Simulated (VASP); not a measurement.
# SbW2 (Fm-3m) in VASP: notebook

The runs below take SbW2 through relaxation of cell and atoms, with PBE.

Everything below comes from runs of VASP 6.6.1. Logs are shortened: lines on timing, memory, paths and dates and some standing lists are left out, and cuts for length are marked.

## Step 1: The structure

It takes space group Fm-3m (No. 225, cubic). The conventional cell has a = 6.266 Å, b = 6.266 Å, c = 6.266 Å, α = 90.00°, β = 90.00°, γ = 90.00°. Sb (site symmetry m-3m) has 8 W at 2.71 Å as nearest neighbours. Around W (site symmetry -43m) lie 4 Sb at 2.71 Å.

The cell was built by a generator and needn't be a form met in nature.

## Step 2: Relaxation of cell and atoms, PBE

File INCAR:

```
SYSTEM = SbW2
ALGO     = Normal         ! electronic algorithm
EDIFF    = 1E-7           ! SCF threshold, eV
EDIFFG   = -0.02          ! ionic threshold
ENCUT    = 600            ! plane-wave cutoff, eV
GGA      = PE             ! functional
IBRION   = 2              ! ionic algorithm
ISIF     = 3              ! what is computed and relaxed
ISMEAR   = -1             ! smearing method
LASPH    = .TRUE.         ! aspherical terms in the spheres
LCHARG   = .FALSE.        ! write CHGCAR
LREAL    = .FALSE.        ! projectors in reciprocal space
LWAVE    = .FALSE.        ! write WAVECAR
NELM     = 60             ! most SCF steps
NSW      = 60             ! ionic steps
PREC     = Accurate       ! precision mode
PSTRESS  = 0            
SIGMA    = 0.05           ! smearing width, eV
```

File KPOINTS:

```
k-points
0
G
  7 7 7
  0 0 0
```

File POSCAR:

```
SbW2
1.0
    0.0000000000      3.1330100000      3.1330100000
    3.1330100000      0.0000000000      3.1330100000
    3.1330100000      3.1330100000      0.0000000000
Sb W
1 2
Direct
    0.5000000000      0.5000000000      0.5000000000
    0.2500000000      0.2500000000      0.2500000000
    0.7500000000      0.7500000000      0.7500000000
```

Potentials or basis: VASP PAW PBE potentials, release 64 (Sb, W_sv).

On the command line:

```console
> cat potpaw_PBE.64/Sb/POTCAR potpaw_PBE.64/W_sv/POTCAR > POTCAR
> mpirun -np 1 vasp_std > vasp.out
```

OUTCAR:

```text
SYSTEM = SbW2
   EDIFF = 1E-7
   EDIFFG = -0.02
   ENCUT = 600
   GGA = PE
   IBRION = 2
   ISIF = 3
   ISMEAR = -1
   LASPH = .TRUE.
   LREAL = .FALSE.
   NELM = 60
   NSW = 60
   PREC = Accurate
   PSTRESS = 0

 ion  position               nearest neighbor table
   1  0.500  0.500  0.500-   2 2.71   2 2.71   2 2.71   3 2.71   3 2.71   3 2.71   3 2.71   2 2.71

   2  0.250  0.250  0.250-   1 2.71   1 2.71   1 2.71   1 2.71   3 3.13   3 3.13   3 3.13   3 3.13
                             3 3.13   3 3.13
   3  0.750  0.750  0.750-   1 2.71   1 2.71   1 2.71   1 2.71   2 3.13   2 3.13   2 3.13   2 3.13
                             2 3.13   2 3.13

  LATTYP: Found a face centered cubic cell.
 ALAT       =     6.2660200000

  Lattice vectors:

 A1 = (   0.0000000000,   3.1330100000,   3.1330100000)
 A2 = (   3.1330100000,   0.0000000000,   3.1330100000)
 A3 = (   3.1330100000,   3.1330100000,   0.0000000000)

Analysis of symmetry for initial positions (statically):
=====================================================================
 Subroutine PRICEL returns:
 Original cell was already a primitive cell.

 Routine SETGRP: Setting up the symmetry group for a
 face centered cubic supercell.

 Subroutine GETGRP returns: Found 48 space group operations
 (whereof 48 operations were pure point group operations)
 out of a pool of 48 trial point group operations.

The static configuration has the point symmetry O_h .

Analysis of symmetry for dynamics (positions and initial velocities):
=====================================================================
 Subroutine PRICEL returns:
 Original cell was already a primitive cell.

 Routine SETGRP: Setting up the symmetry group for a
 face centered cubic supercell.

 Subroutine GETGRP returns: Found 48 space group operations
 (whereof 48 operations were pure point group operations)
 out of a pool of 48 trial point group operations.

The dynamic configuration has the point symmetry O_h .

 Subroutine INISYM returns: Found 48 space group operations
 (whereof 48 operations are pure point group operations),
 and found     1 'primitive' translations

----------------------------------------------------------------------------------------

                                     Primitive cell

  volume of cell :      61.5057

  direct lattice vectors                    reciprocal lattice vectors
     0.000000000  3.133010000  3.133010000    -0.159590937  0.159590937  0.159590937
[... 72 lines left out ...]
   NGXF,Y,Z  is equivalent  to a cutoff of  27.02, 27.02, 27.02 a.u.
 SYSTEM =  SbW2
   PREC   = accura    normal or accurate (medium, high low for compatibility)
   ISTART =      0    job   : 0-new  1-cont  2-samecut
   ICHARG =      2    charge: 1-file 2-atom 10-const
   ISPIN  =      1    spin polarized calculation?
   LNONCOLLINEAR =      F non collinear calculations
   LSORBIT =      F    spin-orbit coupling
   LASPH  =      T    aspherical Exc in radial PAW
   ENCUT  =  600.0 eV  44.10 Ry    6.64 a.u.   8.85  8.85  8.85*2*pi/ulx,y,z
   NELM   =     60;   NELMIN=  2; NELMDL= -5     # of ELM steps
   EDIFF  = 0.1E-06   stopping-criterion for ELM
   LREAL  =      F    real-space projection
   EDIFFG = -.2E-01   stopping-criterion for IOM
   NSW    =     60    number of steps for IOM
   IBRION =      2    ionic relax: 0-MD 1-quasi-New 2-CG
   NFREE  =      1    steps in history (QN), initial steepest desc. (CG)
   ISIF   =      3    stress and relaxation
   ISYM   =      2    0-nonsym 1-usesym 2-fastsym
   POTIM  = 0.5000    time-step for ionic-motion
   TEBEG  =    0.0;   TEEND  =   0.0 temperature during run
   PSTRESS=    0.0 pullay stress
   NELECT =      33.0000    total number of electrons
   NUPDOWN=      -1.0000    fix difference up-down
   EMIN   =  10.00;   EMAX   =-10.00  energy-range for DOS
   EFERMI =   0.00;   METHOD = LEGACY
   ISMEAR =    -1;   SIGMA  =   0.05  broadening in eV -4-tet -1-fermi 0-gaus
   EFERMI_NEDOS =   21; number of points for ismear=-14 and -15
   IALGO  =     38    algorithm
   IMIX   =      4    mixing-type and parameters
     AMIX     =   0.40;   BMIX     =  1.00
     AMIX_MAG =   1.60;   BMIX_MAG =  1.00
  volume/ion in A,a.u.               =      20.50       138.35
  Fermi-wavevector in a.u.,A,eV,Ry     =   1.330274  2.513853 24.077255  1.769628
  Thomas-Fermi vector in A             =   2.459373
   LORBIT       =      0    0 simple, 1 ext, 2 COOP (PROOUT), +10 PAW based schemes
   GGA     = PE    functional components
   LHFCALC =     F    Hartree Fock is set to
   AEXX    =    0.0000 exact exchange contribution
   IVDW    =     0    specifies the selected vdW correction
   LEPSILON=     F    determine dielectric tensor
   LRPA    =     F    only Hartree local field effects (RPA)
 conjugate gradient relaxation of ions
 non-spin polarized calculation
  energy-cutoff  :      600.00
  volume of cell :       61.51
 maximum number of plane-waves:      2085
   NGX = 17   NGY = 17   NGZ = 17

--------------------------------------- Ionic step        1  -------------------------------------------

 number of electron      33.0000001 magnetization

 Free energy of the ion-electron system (eV)
  ---------------------------------------------------
  ext. energy  EPLUGINS =         0.00000000
  ---------------------------------------------------
  free energy    TOTEN  =       -25.60028596 eV

  energy without entropy =      -25.56467094  energy(sigma->0) =      -25.58247845

------------------------ aborting loop because EDIFF is reached ----------------------------------------

  FORCE on cell =-STRESS in cart. coord.  units (eV):
  Direction    XX          YY          ZZ          XY          YZ          ZX
  --------------------------------------------------------------------------------------
  -------------------------------------------------------------------------------------
  Total        0.0888005      0.0888005      0.0888005      0.0000000      0.0000000      0.0000000
  in kB        2.3131862      2.3131862      2.3131862      0.0000000      0.0000000      0.0000000
  external PRESSURE =       2.3131862 kB  Pullay stress =       0.0000000 kB
[... 61 lines left out ...]
--------------------------------------- Ionic step        3  -------------------------------------------

 number of electron      33.0000001 magnetization

 Free energy of the ion-electron system (eV)
  ---------------------------------------------------
  ext. energy  EPLUGINS =         0.00000000
  ---------------------------------------------------
  free energy    TOTEN  =       -25.60034017 eV

  energy without entropy =      -25.56464270  energy(sigma->0) =      -25.58249143

 E-fermi :   9.3204     XC(G=0): -11.7428

 val. band max:        9.3018535358   @ k =  -0.4286   0.1429   0.0000
 cond. band min:       9.3286531594   @ k =   0.2857   0.2857   0.0000
 fundamental gap:      0.0267996237
 Fermi energy:         9.3203914846

 k-point     1 :       0.0000    0.0000    0.0000
  band No.  band energies     occupation
      1     -64.7540      2.00000
      2     -64.7241      2.00000
      3     -29.0544      2.00000
      4     -29.0544      2.00000
      5     -29.0544      2.00000
      6     -28.8681      2.00000
[... 479 lines left out ...]
  FREE ENERGIE OF THE ION-ELECTRON SYSTEM (eV)
  ---------------------------------------------------
  free  energy   TOTEN  =       -25.6003401670 eV

  energy  without entropy=      -25.5646427017  energy(sigma->0) =      -25.58249143

 reached required accuracy - stopping structural energy minimisation
```

Run time: 41 s. Hardware: 1 thread of Intel Xeon 6975P-C (Granite Rapids), shared host; peak memory 0.21 GiB.

Results:

* Free energy: -25.6003 eV
* Relaxed volume: 20.53 Å³/atom
* Relaxed cell: a = 4.433 Å, b = 4.433 Å, c = 4.433 Å, α = 60.00°, β = 60.00°, γ = 60.00°
* Space group after relaxing (to 0.05 Å): Fm-3m (No. 225)
* Energy gained by relaxing: 0.0 meV/atom
* Ionic steps: 3
* Pressure after relaxing: 0.0 GPa

Final structure:
```
CELL_PARAMETERS angstrom
0.00000 3.13433 3.13433
3.13433 0.00000 3.13433
3.13433 3.13433 0.00000
ATOMIC_POSITIONS crystal
Sb 0.50000 0.50000 0.50000
W 0.25000 0.25000 0.25000
W 0.75000 0.75000 0.75000
```

Levels at points of the mesh, in eV from the Fermi level:
| k point | band 14 | band 15 | band 16 | band 17 | band 18 | band 19 | band 20 |
| --- | --- | --- | --- | --- | --- | --- | --- |
| (0.00, 0.00, 0.00) | -3.03 | 0.83 | 1.65 | 1.65 | 1.65 | 3.51 | 3.51 |

Caveat: the bands computed are all filled at some k points, so no gap is given.

## Step 3: Relaxation of cell and atoms, PBE, target pressure 2 GPa, at which the enthalpy is minimised

INCAR: that of step 2 with these lines changed.

```diff
@@ -16,3 +16,3 @@
 PREC     = Accurate       ! precision mode
-PSTRESS  = 0            
+PSTRESS  = 20           
 SIGMA    = 0.05           ! smearing width, eV
```

KPOINTS is that of step 2.

POSCAR is that of step 2.

Potentials or basis: VASP PAW PBE potentials, release 64 (Sb, W_sv).

On the command line:

```console
> cat potpaw_PBE.64/Sb/POTCAR potpaw_PBE.64/W_sv/POTCAR > POTCAR
> mpirun -np 1 vasp_std > vasp.out
```

OUTCAR:

```text
SYSTEM = SbW2
   EDIFF = 1E-7
   EDIFFG = -0.02
   ENCUT = 600
   GGA = PE
   IBRION = 2
   ISIF = 3
   ISMEAR = -1
   LASPH = .TRUE.
   LREAL = .FALSE.
   NELM = 60
   NSW = 60
   PREC = Accurate
   PSTRESS = 20

 ion  position               nearest neighbor table
   1  0.500  0.500  0.500-   2 2.71   2 2.71   2 2.71   3 2.71   3 2.71   3 2.71   3 2.71   2 2.71

   2  0.250  0.250  0.250-   1 2.71   1 2.71   1 2.71   1 2.71   3 3.13   3 3.13   3 3.13   3 3.13
                             3 3.13   3 3.13
   3  0.750  0.750  0.750-   1 2.71   1 2.71   1 2.71   1 2.71   2 3.13   2 3.13   2 3.13   2 3.13
                             2 3.13   2 3.13

  LATTYP: Found a face centered cubic cell.
 ALAT       =     6.2660200000

  Lattice vectors:

 A1 = (   0.0000000000,   3.1330100000,   3.1330100000)
 A2 = (   3.1330100000,   0.0000000000,   3.1330100000)
 A3 = (   3.1330100000,   3.1330100000,   0.0000000000)

Analysis of symmetry for initial positions (statically):
=====================================================================
 Subroutine PRICEL returns:
 Original cell was already a primitive cell.

 Routine SETGRP: Setting up the symmetry group for a
 face centered cubic supercell.

 Subroutine GETGRP returns: Found 48 space group operations
 (whereof 48 operations were pure point group operations)
 out of a pool of 48 trial point group operations.

The static configuration has the point symmetry O_h .

Analysis of symmetry for dynamics (positions and initial velocities):
=====================================================================
 Subroutine PRICEL returns:
 Original cell was already a primitive cell.

 Routine SETGRP: Setting up the symmetry group for a
 face centered cubic supercell.

 Subroutine GETGRP returns: Found 48 space group operations
 (whereof 48 operations were pure point group operations)
 out of a pool of 48 trial point group operations.

The dynamic configuration has the point symmetry O_h .

 Subroutine INISYM returns: Found 48 space group operations
 (whereof 48 operations are pure point group operations),
[... 100 lines left out ...]
   ISYM   =      2    0-nonsym 1-usesym 2-fastsym
   POTIM  = 0.5000    time-step for ionic-motion
   TEBEG  =    0.0;   TEEND  =   0.0 temperature during run
   PSTRESS=   20.0 pullay stress
   NELECT =      33.0000    total number of electrons
   NUPDOWN=      -1.0000    fix difference up-down
   EMIN   =  10.00;   EMAX   =-10.00  energy-range for DOS
   EFERMI =   0.00;   METHOD = LEGACY
   ISMEAR =    -1;   SIGMA  =   0.05  broadening in eV -4-tet -1-fermi 0-gaus
   EFERMI_NEDOS =   21; number of points for ismear=-14 and -15
   IALGO  =     38    algorithm
   IMIX   =      4    mixing-type and parameters
     AMIX     =   0.40;   BMIX     =  1.00
     AMIX_MAG =   1.60;   BMIX_MAG =  1.00
  volume/ion in A,a.u.               =      20.50       138.35
  Fermi-wavevector in a.u.,A,eV,Ry     =   1.330274  2.513853 24.077255  1.769628
  Thomas-Fermi vector in A             =   2.459373
   LORBIT       =      0    0 simple, 1 ext, 2 COOP (PROOUT), +10 PAW based schemes
   GGA     = PE    functional components
   LHFCALC =     F    Hartree Fock is set to
   AEXX    =    0.0000 exact exchange contribution
   IVDW    =     0    specifies the selected vdW correction
   LEPSILON=     F    determine dielectric tensor
   LRPA    =     F    only Hartree local field effects (RPA)
 conjugate gradient relaxation of ions
 non-spin polarized calculation
  energy-cutoff  :      600.00
  volume of cell :       61.51
 maximum number of plane-waves:      2085
   NGX = 17   NGY = 17   NGZ = 17

--------------------------------------- Ionic step        1  -------------------------------------------

 number of electron      33.0000001 magnetization

 Free energy of the ion-electron system (eV)
  ---------------------------------------------------
  ext. energy  EPLUGINS =         0.00000000
  ---------------------------------------------------
  free energy    TOTEN  =       -25.60028596 eV

  energy without entropy =      -25.56467094  energy(sigma->0) =      -25.58247845

------------------------ aborting loop because EDIFF is reached ----------------------------------------

  FORCE on cell =-STRESS in cart. coord.  units (eV):
  Direction    XX          YY          ZZ          XY          YZ          ZX
  --------------------------------------------------------------------------------------
  -------------------------------------------------------------------------------------
  Total        0.0888005      0.0888005      0.0888005      0.0000000      0.0000000      0.0000000
  in kB        2.3131862      2.3131862      2.3131862      0.0000000      0.0000000      0.0000000
  external PRESSURE =     -17.6868138 kB  Pullay stress =      20.0000000 kB
[... 65 lines left out ...]
--------------------------------------- Ionic step        3  -------------------------------------------

 number of electron      33.0000000 magnetization

 Free energy of the ion-electron system (eV)
  ---------------------------------------------------
  ext. energy  EPLUGINS =         0.00000000
  ---------------------------------------------------
  free energy    TOTEN  =       -25.59609851 eV

  energy without entropy =      -25.56112798  energy(sigma->0) =      -25.57861324

 E-fermi :   9.4633     XC(G=0): -11.7995

 val. band max:        9.4429661442   @ k =  -0.4286   0.1429   0.0000
 cond. band min:       9.4723395157   @ k =   0.2857   0.2857   0.0000
 fundamental gap:      0.0293733715
 Fermi energy:         9.4632966295

 k-point     1 :       0.0000    0.0000    0.0000
  band No.  band energies     occupation
      1     -64.5921      2.00000
      2     -64.5605      2.00000
      3     -28.9019      2.00000
      4     -28.9019      2.00000
      5     -28.9019      2.00000
      6     -28.7079      2.00000
[... 483 lines left out ...]
  energy  without entropy=      -25.5611279754  energy(sigma->0) =      -25.57861324

  enthalpy is  TOTEN    =       -24.8359681167 eV   P V=        0.7601303933

 reached required accuracy - stopping structural energy minimisation
```

OSZICAR:

```text
N       E                     dE             d eps       ncg     rms          rms(c)
DAV:   1     0.373506707601E+03    0.37351E+03   -0.20451E+04   832   0.186E+03
[... 29 lines left out ...]
DAV:   4    -0.255967790996E+02    0.79461E-03   -0.19175E-02   928   0.741E-01    0.147E-01
DAV:   5    -0.255961632913E+02    0.61581E-03   -0.20059E-03   868   0.337E-01    0.887E-02
DAV:   6    -0.255961165778E+02    0.46713E-04   -0.23039E-04  1064   0.882E-02    0.226E-02
DAV:   7    -0.255960982316E+02    0.18346E-04   -0.94384E-05   900   0.572E-02    0.126E-02
DAV:   8    -0.255960982955E+02   -0.63905E-07   -0.27295E-06  1028   0.114E-02    0.492E-03
DAV:   9    -0.255960985031E+02   -0.20765E-06   -0.69988E-08   496   0.186E-03    0.436E-04
DAV:  10    -0.255960985100E+02   -0.68808E-08   -0.81795E-08   416   0.174E-03
   3 F= -.24835968E+02 E0= -.24818483E+02  d E =-.345855E-02
```

CONTCAR:

```text
SbW2
   1.00000000000000
     0.0000000000000000    3.1225751292775419    3.1225751292775419
     3.1225751292775419    0.0000000000000000    3.1225751292775419
     3.1225751292775419    3.1225751292775419   -0.0000000000000000
  Sb              W
     1     2
Direct
     0.5000000000000000    0.5000000000000000    0.5000000000000000
     0.2500000000000000    0.2500000000000000    0.2500000000000000
     0.7500000000000000    0.7500000000000000    0.7500000000000000

  0.00000000E+00  0.00000000E+00  0.00000000E+00
  0.00000000E+00  0.00000000E+00  0.00000000E+00
  0.00000000E+00  0.00000000E+00  0.00000000E+00
```

It took 38 s on 1 thread of Intel Xeon 6975P-C (Granite Rapids), shared host; peak memory 0.22 GiB.

What came out:

```yaml
Free_energy: -25.5961 eV
Relaxed_volume: 20.30 Å³/atom
Relaxed_cell: a = 4.416 Å, b = 4.416 Å, c = 4.416 Å, α = 60.00°, β = 60.00°, γ = 60.00°
Space_group_after_relaxing_to_0.05_Å: Fm-3m (No. 225)
Energy_change_on_relaxing_the_enthalpy_is_what_falls: +1.4 meV/atom
Ionic_steps: 3
Pressure_after_relaxing: 2.0 GPa
```

The path:
| step | energy change (eV) | largest force (eV/Å) | pressure (GPa) | volume (Å³) |
| --- | --- | --- | --- | --- |
| 1 | 0.0000 | 0.0000 | 0.23 | 61.51 |
| 2 | 0.0397 | 0.0000 | 6.35 | 59.51 |
| 3 | 0.0042 | 0.0000 | 1.99 | 60.89 |

Final structure:
```xyz
3
Lattice="0.0000 3.1226 3.1226 3.1226 0.0000 3.1226 3.1226 3.1226 0.0000" Properties=species:S:1:pos:R:3 pbc="T T T"
Sb    3.1226    3.1226    3.1226
W     1.5613    1.5613    1.5613
W     4.6839    4.6839    4.6839
```

Levels at points of the mesh, in eV from the Fermi level:
| k point | band 15 | band 16 | band 17 | band 18 | band 19 | band 20 |
| --- | --- | --- | --- | --- | --- | --- |
| (0.00, 0.00, 0.00) | 0.87 | 1.68 | 1.68 | 1.68 | 3.57 | 3.57 |

Caveat: the cell is relaxed towards a set pressure, so the enthalpy falls and the energy may rise; the bands computed are all filled at some k points, so no gap is given.

Refining the calculation:

There is a warning in the output of the VASP runs behind these results:

```
Your highest band is occupied at some k-points! Unless you are
performing a calculation for an insulator or semiconductor, without
unoccupied bands, you have included TOO FEW BANDS!! Please increase
the parameter NBANDS in file INCAR to ensure that the highest band
is unoccupied at all k-points. It is always recommended to include
a few unoccupied bands to accelerate the convergence of
molecular-dynamics runs (even for insulators or semiconductors),
since the presence of unoccupied bands improves wavefunction
prediction and helps to suppress 'band-crossings'.
```

With so few bands the highest one wasn't always empty. A run without an empty band can't tell whether further states should be occupied, and if they should, its results are off.

Each run in the table below was done again with the change shown and all else as before. The warning no longer appears.

| run | change | quantity | first run | second run |
| --- | --- | --- | --- | --- |
| SbW2, PBE, 7×7×7 mesh, PSTRESS 20 | NBANDS default → 28 | energy per atom, σ → 0 (eV) | -8.5262 | -8.5262 |
| SbW2, PBE, 7×7×7 mesh, PSTRESS 0 | NBANDS default → 28 | relaxed volume per atom (Å³) | 20.53 | 20.53 |

The values in the table hardly move, which could only be known by checking.

All runs used VASP 6.6.1, the later ones in a build with local bug fixes. The second runs took 80 s to 85 s each on one core of an Intel Xeon, on a shared host.
